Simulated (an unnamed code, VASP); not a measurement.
# Cross-check of HfSeS between VASP and the unnamed code, part 2 of 2

Wanted: the spread between two codes on one cell, functional and k mesh. The cell is taken from a series of runs on this material, whose earlier steps may have relaxed, scaled, displaced or heated it; both programs get it as it stands.

VASP 6.6.1 and the unnamed code.

So far: Set-up; VASP: zone-centre phonons, LDA, pair 1.

### 3. The unnamed code: zone-centre phonons, LDA, pair 1

Level of this step: the unnamed code beside VASP: Kohn-Sham DFT, plane waves, LDA (unnamed code).

The unnamed code runs on its PAW soft_1 files.

The same cell, functional (in two slightly different forms) and mesh now go to the unnamed code, which takes its cutoff from its data sets.

input.yaml reads:

```yaml
crystal:
  lattice:
    - [3.6190735974, 0.0, 0.0]
    - [-1.8095367987, 3.1655517702, 0.0]
    - [0.0, 0.0, 30.0]
  atoms:
    - { symbol: Hf, position: [0.0001498414, 0.0002996828, 0.3347919807] }
    - { symbol: S, position: [0.3324714909, 0.6649429818, 0.3805742376] }
    - { symbol: Se, position: [0.6673786677, 0.3347573354, 0.2813004484] }
  periodic: [true, true, false]
kpoints:
  mp_grid: { grid: [12, 12, 1] }
hamiltonian:
  xc: lda
  pseudopotentials: { kind: paw, paw: { folder: soft_1 }, xc_functional: pbe }
scf:
  occupations: { method: fixed }
output:
  eigenvalues: true
phonons:
  method: dfpt
```

Started as:

```sh
$ dft run input.yaml --threads 8 --pin off --max-ram 16384MiB --backend cpu --events-out ev --progress --plain --runs-dir out
```

Numbers of over 12 decimals in the logs are rounded to 6 here.

Output:

```text
zone centre: on kpoints.mp_grid the ground state, and the responses unless they are solved on pairs of k-points, stand on 43 of the mesh's 144 k-points, reduced under 2 symmetry operations, with k and −k counted as one. Each operation leaves every solved displacement unchanged or reverses it
Engine: dft, aarch64-unknown-linux-gnu
Pseudopotentials: kind: paw
Pseudopotential: Hf, paw, valence charge 26, recommended cutoff 420 eV (normal), soft_1/Hf.paw
Pseudopotential: S, paw, valence charge 6, recommended cutoff 420 eV (normal), soft_1/S.paw
Pseudopotential: Se, paw, valence charge 16, recommended cutoff 420 eV (normal), soft_1/Se.paw
Functional definition: SPW92
  exchange = slater_x
  correlation = pw_c
Crystal: 3 atoms, lattice volume = 343.691 Å³
Basis set: ecut = 420 eV, 6637 PW (Γ), exchange–correlation on 50×50×432 points (8 copies of the dense FFT grid, shifted against one another)
Bands: 29, of which v1, the nominal top of the filled ones, is band 24 counted from 1 (23 counted from 0)
Symmetry: 2 space group operations
k-points: 43 of 144 (time reversal used)
Non-local potential: Hf, projectors of the file, l = 0: 3, l = 1: 2, l = 2: 2, l = 3: 3
Non-local potential: S, projectors of the file, l = 0: 2, l = 1: 2, l = 2: 1
Non-local potential: Se, projectors of the file, l = 0: 2, l = 1: 2, l = 2: 3, l = 3: 1
PAW form: soft (Blöchl's): semilocal exchange-correlation on the pseudo side does not see the compensation charge
PAW frozen core: Hf, regenerated for the run's functional, and the local potential with it (the file was generated under x = pbe(κ = 0.804, μ = 0.219515), c = pbe(β = 0.066725))
PAW frozen core: S, regenerated for the run's functional, and the local potential with it (the file was generated under x = pbe(κ = 0.804, μ = 0.219515), c = pbe(β = 0.066725))
PAW frozen core: Se, regenerated for the run's functional, and the local potential with it (the file was generated under x = pbe(κ = 0.804, μ = 0.219515), c = pbe(β = 0.066725))
PAW one-centre angular grid: Hf, 590 points (default); XC on 64 Gauss nodes
PAW one-centre angular grid: S, 110 points (default); XC on 64 Gauss nodes
PAW one-centre angular grid: Se, 590 points (default); XC on 64 Gauss nodes
Initial density: superposition of atomic densities (neutral atoms: chi_scale 0, normalization atom)
Initial wavefunctions: pseudopotential atomic-orbital guess
Functional: x = slater, c = lda
SCF iter   1: F=—  HF=-21735.228154 eV  |F-HF|=—  |Δ(HF+E_count)|=         —  Δρ=2.04e-2  dr2=2.17e0  ethr=3.10e-3  ⟨swp⟩=6.8  Hψ=5863  notcnv=0  defer=121
preconditioner: auto → Resta (q_TF=auto, 1.965 Å⁻¹)  ε∞=1.8  [insulator: Δε(μ)=1.310 eV  Ē_g=11.915 eV  n_scr=18 (ndim 8)  ℏωp=11.0 eV  f_vac=0.775  ε∞_Penn≈1.8  vacuum switching on, ρ_ref=1.0e-2 e/Å³]
SCF iter   2: F=—  HF=-21734.574074 eV  |F-HF|=—  |Δ(HF+E_count)|=   6.54e-1  Δρ=7.74e-3  dr2=2.99e-1  ethr=3.10e-3  ⟨swp⟩=4.9  Hψ=3033  notcnv=0  defer=120
SCF iter   3: F=—  HF=-21734.524755 eV  |F-HF|=—  |Δ(HF+E_count)|=   4.93e-2  Δρ=4.40e-3  dr2=1.41e-1  ethr=6.23e-4  ⟨swp⟩=4.2  Hψ=2609  notcnv=0  defer=129
SCF iter   4: F=—  HF=-21734.505531 eV  |F-HF|=—  |Δ(HF+E_count)|=   1.92e-2  Δρ=2.07e-3  dr2=5.30e-2  ethr=2.93e-4  ⟨swp⟩=3.7  Hψ=2021  notcnv=0  defer=129
SCF iter   5: F=—  HF=-21734.502413 eV  |F-HF|=—  |Δ(HF+E_count)|=   3.12e-3  Δρ=1.27e-3  dr2=1.24e-2  ethr=1.11e-4  ⟨swp⟩=4.6  Hψ=2327  notcnv=0  defer=129
SCF iter   6: F=—  HF=-21734.501116 eV  |F-HF|=—  |Δ(HF+E_count)|=   1.30e-3  Δρ=5.46e-4  dr2=1.77e-3  ethr=2.58e-5  ⟨swp⟩=2.8  Hψ=1828  notcnv=0  defer=129
SCF iter   7: F=—  HF=-21734.501046 eV  |F-HF|=—  |Δ(HF+E_count)|=   6.99e-5  Δρ=1.07e-4  dr2=4.71e-5  ethr=3.68e-6  ⟨swp⟩=3.3  Hψ=2455  notcnv=0  defer=129
SCF iter   8: F=—  HF=-21734.501046 eV  |F-HF|=—  |Δ(HF+E_count)|=   2.89e-7  Δρ=4.75e-5  dr2=5.65e-6  ethr=9.81e-8  ⟨swp⟩=3.3  Hψ=2763  notcnv=0  defer=127
SCF iter   9: F=—  HF=-21734.501035 eV  |F-HF|=—  |Δ(HF+E_count)|=   1.11e-5  Δρ=1.71e-5  dr2=2.16e-6  ethr=1.18e-8  ⟨swp⟩=2.9  Hψ=2694  notcnv=0  defer=125
SCF iter  10: F=—  HF=-21734.501116 eV  |F-HF|=—  |Δ(HF+E_count)|=   8.12e-5  Δρ=5.03e-6  dr2=7.31e-8  ethr=4.50e-9  ⟨swp⟩=3.0  Hψ=2669  notcnv=0  defer=124
SCF iter  11: F=—  HF=-21734.501116 eV  |F-HF|=—  |Δ(HF+E_count)|=   1.25e-8  Δρ=1.13e-6  dr2=4.82e-9  ethr=1.52e-10  ⟨swp⟩=3.4  Hψ=2951  notcnv=0  defer=124
SCF iter  12: F=—  HF=-21734.501116 eV  |F-HF|=—  |Δ(HF+E_count)|=   6.69e-9  Δρ=4.89e-7  dr2=1.38e-9  ethr=1.00e-11  ⟨swp⟩=3.0  Hψ=2718  notcnv=0  defer=123
SCF iter  13: F=—  HF=-21734.501116 eV  |F-HF|=—  |Δ(HF+E_count)|=   1.73e-9  Δρ=1.95e-7  dr2=8.27e-10  ethr=2.88e-12  ⟨swp⟩=3.4  Hψ=2648  notcnv=0  defer=122
SCF iter  14: F=-21734.501116 eV  HF=-21734.501116 eV  |F-HF|=6.91e-11  |Δ(HF+E_count)|=  2.33e-10  Δρ=4.93e-8  dr2=4.71e-12  ethr=1.00e-12  ⟨swp⟩=25.3  Hψ=12911  notcnv=0
SCF 1 converged in 14 iterations: F = -21734.501116 eV  dr2 = 4.71e-12
  greatest PAW one-centre occupation: 1.000 electrons in one spin orbital (limit 2), on the Se atom at site 2 (counted from 0), in its partial waves of l = 2
DFPT response loops at Γ: preconditioner auto → none (the input reference at scf.mixing.eps_inf says where Resta's filter doesn't serve); β = 0.50; Broyden in place of MSR1
SCF converged after 14 iterations
Free energy (F): -21734.501116 eV
Harris-Foulkes:  -21734.501116 eV  (|F-HF|=6.91e-11)
Internal energy: -21734.501116 eV  (E = F + TS)
E sigma→0 (E₀):  -21734.501116 eV
Fermi energy:    -5.813617 eV
--- Per-component energies (eV) ---
  E_band       = -1314.731414
  E_kinetic    = 625.153422
  E_local      = -123510.565646  (includes V_loc(G=0)·N_el)
  E_nonlocal   = -240.433918
  E_hartree    = 61255.741986
  E_xc         = -437.327165
  E_vxc        = -428.454490  (∫ρ·V_xc dr)
  E_paw        = -10077.598971  (= ΣΔE_a)
  E_vpaw       = -271.914129  (= ΣTr[D̂ρ^β])
  E_aug_tail   = -0.000269  (compensation charges beyond the density's cutoff)
  E_ewald      = 50645.701798
  E_core_change = 4.827646  (= ΣΔE_core)
  E_smearing   = -0.000000  (= −TS)
  E_closure    = -0.000000  (closes the sum)
  Σ components = -21734.501116   (vs F -21734.501116, Δ=0.00e0)
--- Band table (eV; the first three rows and the last of 43) ---
  k-point 0: bands = [... 20 lower, -8.8594, -7.2087, -5.8768, -5.8136, -4.4497, -4.3640, -3.7448, -1.3043, ... 1 higher]
  k-point 1: bands = [... 20 lower, -8.8204, -7.0377, -6.5081, -6.0715, -4.3925, -4.0613, -3.5318, -1.1836, ... 1 higher]
  k-point 2: bands = [... 20 lower, -8.7278, -7.6766, -6.7437, -6.5002, -4.5711, -3.5188, -3.1476, -1.5818, ... 1 higher]
  k-point 42: bands = [... 20 lower, -9.0802, -8.4535, -8.2900, -7.4781, -3.8801, -3.3351, -2.2721, -1.1953, ... 1 higher]
--- Phonons (Γ-DFPT): 9 representative perturbations + reference, on 43 of 144 k-points (Σ response iterations 40) ---
  k mesh reduced under 2 symmetry operations, with k and −k counted as one. Each operation leaves every solved displacement unchanged or reverses it
  ASR residual: 2.043e-5 → 0.000e0 eV/Å²; symmetrization residual: 7.120e-6 eV/Å²
  ASR residual per site (eV/Å²): 1.42e-5 1.78e-5 2.04e-5
  Γ frequencies (cm⁻¹): 0.00 0.00 0.00 108.75 109.42 220.81 229.77 230.32 309.03
  non-analytic LO–TO correction: not included (Born effective charges unavailable; polar crystals: no LO–TO splitting at Γ)
```

The job ended after 81 s (8 threads of Arm Neoverse V1, shared host; peak memory 1.8 GiB).

### 4. Differences

Known differences besides the potentials themselves: the two LDA forms differ slightly; fixed occupations in the unnamed code, narrow Gaussian smearing in VASP; the unnamed code cuts the interaction across the vacuum, VASP repeats the sheet with a dipole correction (LDIPOL); the data sets hold 48 valence electrons in the unnamed code (on its PAW soft_1 files) and 22 in VASP; the cutoff is 420 eV in the unnamed code and 500 eV in VASP; VASP's log shows a relativistic correction to its local exchange, the unnamed code's none. Total energies have different zeros and are not compared.

The two programs side by side:

| quantity | unnamed code | VASP | difference |
| --- | --- | --- | --- |
| frequency 1 of the sorted lists (cm⁻¹) | 0.0 | -19.7 | +19.7 |

That frequency is where the two lists differ most. Here are all the zone-centre modes by rising frequency (cm⁻¹; imaginary ones negative). Three are rigid translations and should lie at zero:

| program | modes |
| --- | --- |
| unnamed code | 0.0, 0.0, 0.0, 108.8, 109.4, 220.8, 229.8, 230.3, 309.0 |
| VASP | -19.7, -0.1, -0.1, 108.8, 109.6, 221.3, 229.8, 230.5, 302.8 |

Not compared: the zone-centre modes one by one (VASP has an acoustic mode far from zero). Where the cell holds vacuum, a pressure given here is an average over it and none of the material.

### 5. VASP: zone-centre phonons, LDA, pair 2

Second derivatives magnify differences that forces hide, and they need a tight electronic threshold.

INCAR reads:

```
SYSTEM = HfSeS
PREC = Accurate
ENCUT = 500
EDIFF = 1E-08
NELM = 120
ISMEAR = 0
SIGMA = 0.01
LREAL = .FALSE.
ALGO = Normal
GGA = CA
NBANDS = 17
LASPH = .TRUE.
LORBIT = 11
LWAVE = .FALSE.
LCHARG = .FALSE.
ISIF = 2
LDIPOL = .TRUE.
IDIPOL = 3
DIPOL = 0.5 0.5 0.332
LVHAR = .TRUE.
IBRION = 8
GGA_COMPAT = .FALSE.
EFERMI = MIDGAP
NELMDL = -8
KPAR = 2
```

POSCAR reads:

```
HfSeS
1.0
    3.6552643334      0.0000000000      0.0000000000
   -1.8276321667      3.1655517702      0.0000000000
    0.0000000000      0.0000000000     30.0000000000
Hf S Se
1 1 1
Direct
    0.0000000000      0.0000000000      0.3348059642
    0.3333333333      0.6666666667      0.3802886454
    0.6666666667      0.3333333333      0.2815720571
```

KPOINTS reads:

```
Automatic mesh
0
Gamma
12 12 1
0 0 0
```

Potentials, in the order of the species: Hf_pv, S and Se (LDA family, release 64).

Started as:

```sh
$ mpirun -np 2 vasp_std
```

Output:

```text
[... set-up lines as in an earlier step ...]
 entering main loop
       N       E                     dE             d eps       ncg     rms          rms(c)
DAV:   1     0.111726265311E+03    0.11173E+03   -0.88242E+03   798   0.872E+02
DAV:   2    -0.106299102957E+02   -0.12236E+03   -0.11911E+03   861   0.165E+02
DAV:   3    -0.251533392356E+02   -0.14523E+02   -0.14450E+02   908   0.573E+01
DAV:   4    -0.253854853451E+02   -0.23215E+00   -0.23153E+00   923   0.876E+00
[...]
DAV:  30    -0.237945479364E+02   -0.40663E-07    0.35415E-10   634   0.423E-05    0.465E-05
DAV:  31    -0.237945479483E+02   -0.11878E-07    0.45454E-10   635   0.230E-05    0.244E-05
DAV:  32    -0.237945479523E+02   -0.39656E-08    0.48511E-10   618   0.176E-05
   1 F= -.23794548E+02 E0= -.23794548E+02  d E =0.000000E+00
 Linear response reoptimize wavefunctions to high precision
DAV:   1    -0.237945479530E+02   -0.71236E-09    0.50917E-10   677   0.657E-06
DAV:   2    -0.237945479530E+02   -0.15461E-10    0.51015E-10   432   0.252E-06
 Linear response DOF=           6
 Linear response progress:
[...]
RMM:  12    -0.796642061839E-01   -0.25371E-07   -0.11796E-07  4956   0.818E-05    0.237E-05
RMM:  13    -0.796642397234E-01   -0.33539E-07   -0.10611E-07  4800   0.639E-05    0.598E-06
RMM:  14    -0.796642486730E-01   -0.89496E-08   -0.87938E-08  4581   0.568E-05    0.536E-06
 first order change of Fermi-energy   0.17308E+00
 force on displaced ion       3 direction 1 :  -3.885  -0.000  -0.001
 Linear response progress:
  Degree of freedom:   6/  6
       N       E                     dE             d eps       ncg     rms          rms(c)
RMM:   1    -0.135528869509E+00   -0.13553E+00   -0.20408E-02  1652   0.172E+00
RMM:   2    -0.114019600791E+00    0.21509E-01   -0.79766E-03  1175   0.498E-01    0.538E-01
RMM:   3    -0.112291424429E+00    0.17282E-02   -0.49041E-03  1069   0.249E-01    0.337E-01
RMM:   4    -0.112277917720E+00    0.13507E-04   -0.45796E-04  1083   0.975E-02    0.143E-01
[...]
RMM:  24    -0.112698946893E+00   -0.39067E-07   -0.19538E-08  1018   0.469E-05    0.916E-07
RMM:  25    -0.112698964302E+00   -0.17410E-07   -0.15831E-08  1001   0.467E-05    0.329E-07
RMM:  26    -0.112698966324E+00   -0.20216E-08   -0.14544E-08   826   0.462E-05    0.204E-07
 first order change of Fermi-energy  -0.73394E+00
 force on displaced ion       3 direction 3 :  -0.000   0.000  -9.479
 Linear response finished
```

Hardware: 2 MPI ranks of Intel Xeon Platinum 8559C (Emerald Rapids), shared host.

Parts of OUTCAR (step 5):

```text
  Total       -0.7262989     -0.7262989     -0.0736290      0.0000000      0.0000000     -0.0000000
  in kB       -3.3522509     -3.3522509     -0.3398363      0.0000000      0.0000000     -0.0000000
  external PRESSURE =      -2.3481127 kB  Pullay stress =       0.0000000 kB

 POSITION                                       TOTAL-FORCE (eV/Angst)
 -----------------------------------------------------------------------------------
      0.00000      0.00000     10.04418         0.000000      0.000000      0.018475
     -0.00000      2.11037     11.40866        -0.000000     -0.000000     -0.030226
      1.82763      1.05518      8.44716         0.000000      0.000000      0.011751
 -----------------------------------------------------------------------------------
    total drift:                                0.000000     -0.000000      0.000117

[... 2 further parts left out ...]
```

### 6. The unnamed code: zone-centre phonons, LDA, pair 2

The same cell, functional (in two slightly different forms) and mesh now go to the unnamed code, which takes its cutoff from its data sets.

The cell is taken from a series of runs on this material, whose earlier steps may have relaxed, scaled, displaced or heated it; both programs get it as it stands.

input.yaml, the sections that differ from step 3:

```yaml
crystal:
  lattice:
    - [3.6552643334, 0.0, 0.0]
    - [-1.8276321667, 3.1655517702, 0.0]
    - [0.0, 0.0, 30.0]
  atoms:
    - { symbol: Hf, position: [0.0, 0.0, 0.3348059642] }
    - { symbol: S, position: [0.3333333333, 0.6666666667, 0.3802886454] }
    - { symbol: Se, position: [0.6666666667, 0.3333333333, 0.2815720571] }
  periodic: [true, true, false]
# kpoints, hamiltonian, scf, output, phonons: as in step 3
```

Started as:

```sh
$ dft run input.yaml --threads 8 --pin off --max-ram 16384MiB --backend cpu --events-out ev --progress --plain --runs-dir out
```

Output:

```text
[...]
Crystal: 3 atoms, lattice volume = 347.128 Å³
Basis set: ecut = 420 eV, 6689 PW (Γ), exchange–correlation on 50×50×432 points (8 copies of the dense FFT grid, shifted against one another)
Bands: 29, of which v1, the nominal top of the filled ones, is band 24 counted from 1 (23 counted from 0)
Symmetry: 6 space group operations
k-points: 43 of 144 (irreducible under 2 space group operations, time reversal used)
[...]
k-point 2: bands = [... 20 lower, -8.8042, -7.6673, -6.7223, -6.5850, -4.5656, -3.5917, -3.1590, -1.5980, ... 1 higher]
  k-point 42: bands = [... 20 lower, -9.0912, -8.4642, -8.2680, -7.4647, -3.8959, -3.3261, -2.4399, -1.2028, ... 1 higher]
[...]
ASR residual: 1.627e-5 → 0.000e0 eV/Å²; symmetrization residual: 1.089e-5 eV/Å²
  ASR residual per site (eV/Å²): 6.80e-6 1.63e-5 5.04e-6
  Γ frequencies (cm⁻¹): 0.00 0.00 0.00 109.17 109.17 218.90 229.38 229.38 305.77
[...]
[key lines of the parts left out:]
SCF converged after 14 iterations
Free energy (F): -21734.497305 eV
Fermi energy:    -5.893206 eV
```

Wall time 62 s (8 threads of Arm Neoverse V1, shared host); peak memory 1.8 GiB.

### 7. Side by side

What differs besides the data sets and the points named for the pairs above, as far as they apply: the data sets hold 48 valence electrons in the unnamed code (on its PAW soft_1 files) and 22 in VASP. Total energies have different zeros and are not compared.

Compared:

| quantity | unnamed code | VASP | difference |
| --- | --- | --- | --- |
| frequency 1 of the sorted lists (cm⁻¹) | 0.0 | -19.6 | +19.6 |

That frequency is where the two lists differ most. Here are all the zone-centre modes by rising frequency (cm⁻¹; imaginary ones negative). Three are rigid translations and should lie at zero:

| program | modes |
| --- | --- |
| unnamed code | 0.0, 0.0, 0.0, 109.2, 109.2, 218.9, 229.4, 229.4, 305.8 |
| VASP | -19.6, -0.2, -0.2, 109.1, 109.1, 219.4, 229.4, 229.4, 299.5 |

Not compared: the zone-centre modes one by one (VASP has an acoustic mode far from zero). Where the cell holds vacuum, a pressure given here is an average over it and none of the material.

### 8. Outcome

```
difference in frequency 1 of the sorted lists (zone-centre phonons, LDA, pair 1) : 20 cm⁻¹
difference in frequency 1 of the sorted lists (zone-centre phonons, LDA, pair 2) : 20 cm⁻¹
```

What this shows: The difference in frequency 1 of the sorted lists is 20 cm⁻¹ (zone-centre phonons, LDA, pair 1). The data sets hold unlike numbers of valence electrons (48 in the unnamed code and 22 in VASP), so part of the differences may come from the potentials. What causes the difference of the zone-centre phonons, LDA, pair 1 pair stays open here. What causes the difference of the zone-centre phonons, LDA, pair 2 pair stays open here. How closely two codes agree says nothing of how well the functional describes the real material.

### A fault in the set-up: the dipole correction in a response run

The input of VASP's phonon run in step 5 combines linear response (IBRION = 8) with the dipole correction (LDIPOL). VASP doesn't warn of that, but in this version the combination can spoil the modes that move atoms along the normal. The modes show it: a free slab can be moved in any direction at no cost, so three of them must be zero, yet only two lie within 10 cm⁻¹ of zero.

The rerun leaves the dipole correction out. Changes to INCAR:

```diff
-LDIPOL = .TRUE.
-IDIPOL = 3
-DIPOL = 0.5 0.5 0.332
-LVHAR = .TRUE.
-KPAR = 2
+KPAR = 4
```

KPAR shares the k points among the ranks. Before and after:

| run | LDIPOL |
| --- | --- |
| first run | on |
| rerun | off |
| finite displacements | on |

The modes in cm⁻¹, with imaginary ones negative and each column sorted, so that a row need not be the same vibration throughout:

| no. | first run | rerun | finite displacements | unnamed code, unchanged |
| --- | --- | --- | --- | --- |
| 1 | -19.6 | -0.1 | 0.0 | 0.0 |
| 2 | -0.2 | -0.1 | 0.0 | 0.0 |
| 3 | -0.2 | 0.0 | 0.0 | 0.0 |
| 4 | 109.1 | 109.1 | 109.2 | 109.2 |
| 5 | 109.1 | 109.1 | 109.2 | 109.2 |
| 6 | 219.4 | 219.1 | 219.2 | 218.9 |
| 7 | 229.4 | 229.3 | 229.3 | 229.4 |
| 8 | 229.4 | 229.3 | 229.3 | 229.4 |
| 9 | 299.5 | 306.3 | 306.7 | 305.8 |

Finite displacements (IBRION = 6) are an independent check, and do work with the dipole correction. Row by row, the rerun and that check differ by at most 0.5 cm⁻¹. The first run was on 2 MPI ranks of Intel Xeon Platinum 8559C (Emerald Rapids), shared host. The new runs used another build of VASP 6.6.1, on 4 MPI ranks of AMD EPYC (Zen 4) in a virtual machine, shared host.

Other runs of this study shared this setting, and were rerun too (modes are numbered from the lowest):

| run | quantity | first | rerun |
| --- | --- | --- | --- |
| LDA phonon run, first cell vector 3.619 Å | mode 1 (cm⁻¹) | -19.7 | -0.1 |
|  | mode 9 (cm⁻¹) | 302.8 | 309.6 |

Row by row, the first run and the rerun differ most at no. 1 (-19.6 against -0.1 cm⁻¹) and no. 9 (299.5 against 306.3 cm⁻¹). Row by row, the rerun and the unnamed code differ by at most 0.5 cm⁻¹. These values supersede the first ones. Other numbers and conclusions above still rest on the first settings, and may be off too.

[Lines on the potential files, build, host, timing and source positions are cut from VASP's logs without a mark.]

[Logs are printed without paths, hosts, clocks, repeated set-up lines and the standing remarks that a program may print on its own settings, such as how far it seeks lower states.]

[Hosts, paths, dates, database ids (printed as entryN), source tags and the programs' standing remarks are cut or masked in the printed files.]

[VASP runs that did not converge can be left out without a line of their own.]
